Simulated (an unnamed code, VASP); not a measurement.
# Cross-check of H2RuO2 between VASP and the unnamed code, part 2 of 2

One calculation is typed for both programs; each brings its own data sets. How far apart do they land? Of the first pair: The structure shown is the start of the unnamed-code relaxation below; VASP solves that cell, so the two are compared at the walk's first step.

VASP 6.6.1 and the unnamed code.

So far: Starting point; the unnamed code: relaxation, PBE; VASP: single point, PBE, start cell, pair 1.

### 4. Differences

Known differences besides the potentials themselves: the unnamed code cuts the interaction across the vacuum, VASP repeats the sheet with a dipole correction (LDIPOL); the data sets hold 30 valence electrons in the unnamed code (on its default PAW (the set named soft_2) files) and 28 in VASP; the cutoff is 420 eV in the unnamed code and 520 eV in VASP. Total energies have different zeros and are not compared.

Forces (eV/Å; atoms numbered as in POSCAR):

| atom | unnamed code x, y, z | VASP x, y, z |
| --- | --- | --- |
| Ru1 | 0.000, 0.000, 0.000 | 0.000, 0.000, 0.000 |
| O2 | 0.000, 0.000, 0.041 | 0.000, 0.000, -0.035 |
| O3 | 0.000, 0.000, -0.041 | 0.000, 0.000, 0.035 |
| H4 | 0.000, 0.000, -1.433 | 0.000, 0.000, -1.350 |
| H5 | 0.000, 0.000, 1.433 | 0.000, 0.000, 1.350 |

The forces differ by 41 meV/Å r.m.s., which is 8.3 % of the r.m.s. force of 0.493 eV/Å (both taken over all components). Where the cell holds vacuum, a pressure given here is an average over it and none of the material.

### 5. Further runs

Further runs change the set-up of one program: the unnamed code's method, potentials or start, or VASP's data sets, cutoff or form of LDA. The table gives that difference for each run.

| run | r.m.s. force difference (meV/Å) |
| --- | --- |
| as above | 41 |
| VASP with the data sets Ru_sv, O and H | 44 |

### 6. The unnamed code: relaxation, PBE

This run makes the geometry at which the two programs are then compared.

The structure compared here is the end of the unnamed-code relaxation.

This is the run of step 2 again, met here at its other cell.

### 7. VASP: single point, PBE, relaxed cell, pair 2

The same cell, functional, mesh and smearing now go to VASP, with its own data sets.

The input, INCAR:

```
SYSTEM = H2RuO2
PREC = Accurate
ENCUT = 520
EDIFF = 1E-06
NELM = 120
ISMEAR = -1
SIGMA = 0.05
LREAL = .FALSE.
ALGO = Normal
GGA = PE
NBANDS = 20
LASPH = .TRUE.
LORBIT = 11
LWAVE = .FALSE.
LCHARG = .FALSE.
ISIF = 2
LDIPOL = .TRUE.
IDIPOL = 3
DIPOL = 0.5 0.5 0.312
LVHAR = .TRUE.
GGA_COMPAT = .FALSE.
EFERMI = MIDGAP
NELMDL = -8
KPAR = 2
```

The input, POSCAR:

```
H2RuO2
1.0
    3.3685905378      0.0000000029      0.0000000000
   -1.6842952714      2.9172849792      0.0000000000
    0.0000000000      0.0000000000     32.0583696919
Ru O H
1 2 2
Direct
    0.6666666667      0.3333333333      0.3115493656
    0.0000000000      0.0000000000      0.3387310616
    0.3333333333      0.6666666667      0.2843676696
    0.0000000000      0.0000000000      0.3689087223
    0.3333333333      0.6666666667      0.2541900089
```

The input, KPOINTS:

```
Automatic mesh
0
Gamma
9 9 1
0 0 0
```

The projector-augmented-wave data sets are Ru_pv, O and H (PBE family, release 64).

On the command line:

```
$ mpirun -np 2 vasp_std
```

Numbers of over 12 decimals in the logs are rounded to 6 here.

The log of the run:

```text
[... set-up lines as in an earlier step ...]
 entering main loop
       N       E                     dE             d eps       ncg     rms          rms(c)
DAV:   1     0.185294675797E+03    0.18529E+03   -0.13105E+04   664   0.103E+03
DAV:   2    -0.585734836582E+01   -0.19115E+03   -0.18443E+03   660   0.238E+02
DAV:   3    -0.310975513177E+02   -0.25240E+02   -0.24625E+02   572   0.837E+01
DAV:   4    -0.317320394063E+02   -0.63449E+00   -0.63157E+00   612   0.139E+01
[...]
DAV:  24    -0.285121657864E+02   -0.48345E-05   -0.40539E-07   444   0.133E-03    0.185E-04
DAV:  25    -0.285121684134E+02   -0.26271E-05   -0.19178E-07   400   0.685E-04    0.171E-04
DAV:  26    -0.285121688978E+02   -0.48434E-06   -0.28114E-08   432   0.329E-04
   1 F= -.28512169E+02 E0= -.28511909E+02  d E =-.520133E-03
```

Parts of OUTCAR (step 7):

```text
  Total       -0.0532996     -0.0532996      0.1177930     -0.0000000      0.0000000      0.0000000
  in kB       -0.2710605     -0.2710605      0.5990481     -0.0000000      0.0000000      0.0000000
  external PRESSURE =       0.0189757 kB  Pullay stress =       0.0000000 kB

 POSITION                                       TOTAL-FORCE (eV/Angst)
 -----------------------------------------------------------------------------------
      1.68430      0.97243      9.98776        -0.000000      0.000000      0.000000
      0.00000      0.00000     10.85917        -0.000000      0.000000     -0.098735
     -0.00000      1.94486      9.11636         0.000000     -0.000000      0.098735
      0.00000      0.00000     11.82661         0.000000     -0.000000      0.103375
     -0.00000      1.94486      8.14892         0.000000     -0.000000     -0.103375
 -----------------------------------------------------------------------------------
    total drift:                               -0.000000      0.000000      0.000045

  FREE ENERGIE OF THE ION-ELECTRON SYSTEM (eV)
  ---------------------------------------------------
  free  energy   TOTEN  =       -28.5121688978 eV

  energy  without entropy=      -28.5116487644  energy(sigma->0) =      -28.51190883

[... 1 part as in an earlier step ...]

[... 2 further parts left out ...]
[key lines of the parts left out:]
E-fermi :  -0.5469
```

The gap is read on the k-mesh alone, so it is an upper bound where the band edges lie off the mesh.

### 8. Comparison

What differs besides the data sets and the points named for the pairs above, as far as they apply: the data sets hold 30 valence electrons in the unnamed code (on its default PAW (the set named soft_2) files) and 28 in VASP. Total energies have different zeros and are not compared.

Compared:

| quantity | unnamed code | VASP | difference |
| --- | --- | --- | --- |
| gap on the k mesh (eV) | 0.549 | 0.535 | +0.014 |

Forces (eV/Å; atoms numbered as in POSCAR):

| atom | unnamed code x, y, z | VASP x, y, z |
| --- | --- | --- |
| Ru1 | 0.000, 0.000, 0.000 | 0.000, 0.000, 0.000 |
| O2 | 0.000, 0.000, 0.003 | 0.000, 0.000, -0.099 |
| O3 | 0.000, 0.000, -0.003 | 0.000, 0.000, 0.099 |
| H4 | 0.000, 0.000, -0.009 | 0.000, 0.000, 0.103 |
| H5 | 0.000, 0.000, 0.009 | 0.000, 0.000, -0.103 |

The forces differ by 55 meV/Å r.m.s., where the r.m.s. force is 0.003 eV/Å in the unnamed code and 0.052 eV/Å in VASP: the atoms lie near their places of rest in the unnamed code, so a percentage would say little (all taken over all components). A gap on the mesh is an upper bound, since the band edges may lie between its points. Where the cell holds vacuum, a pressure given here is an average over it and none of the material.

### 9. Outcome

```
r.m.s. force difference (single point, PBE, start cell, pair 1)   : 8.3 % of the r.m.s. force
r.m.s. force difference (single point, PBE, relaxed cell, pair 2) : 55 meV/Å
```

In words: The r.m.s. force difference is 55 meV/Å (single point, PBE, relaxed cell, pair 2), beyond the 12 meV/Å picked in this series as the mark of a large difference. The data sets hold unlike numbers of valence electrons (30 in the unnamed code and 28 in VASP), so part of the differences may come from the potentials. For single point, PBE, start cell, pair 1, no further run moves any of the tabulated differences by more than a quarter of its size. What causes the difference of the single point, PBE, relaxed cell, pair 2 pair stays open here. 1 further pair of this series is not shown here. Such differences can come from data sets, numerical settings and the points named under the comparisons, not from the functional's error against experiment.

[Lines on the potential files, build, host, timing and source positions are cut from VASP's logs without a mark.]

[Logs are printed without paths, hosts, clocks, repeated set-up lines and the standing remarks that a program may print on its own settings, such as how far it seeks lower states.]

[Hosts, paths, dates, database ids (printed as entryN), source tags and the programs' standing remarks are cut or masked in the printed files.]

[VASP runs that did not converge can be left out without a line of their own.]
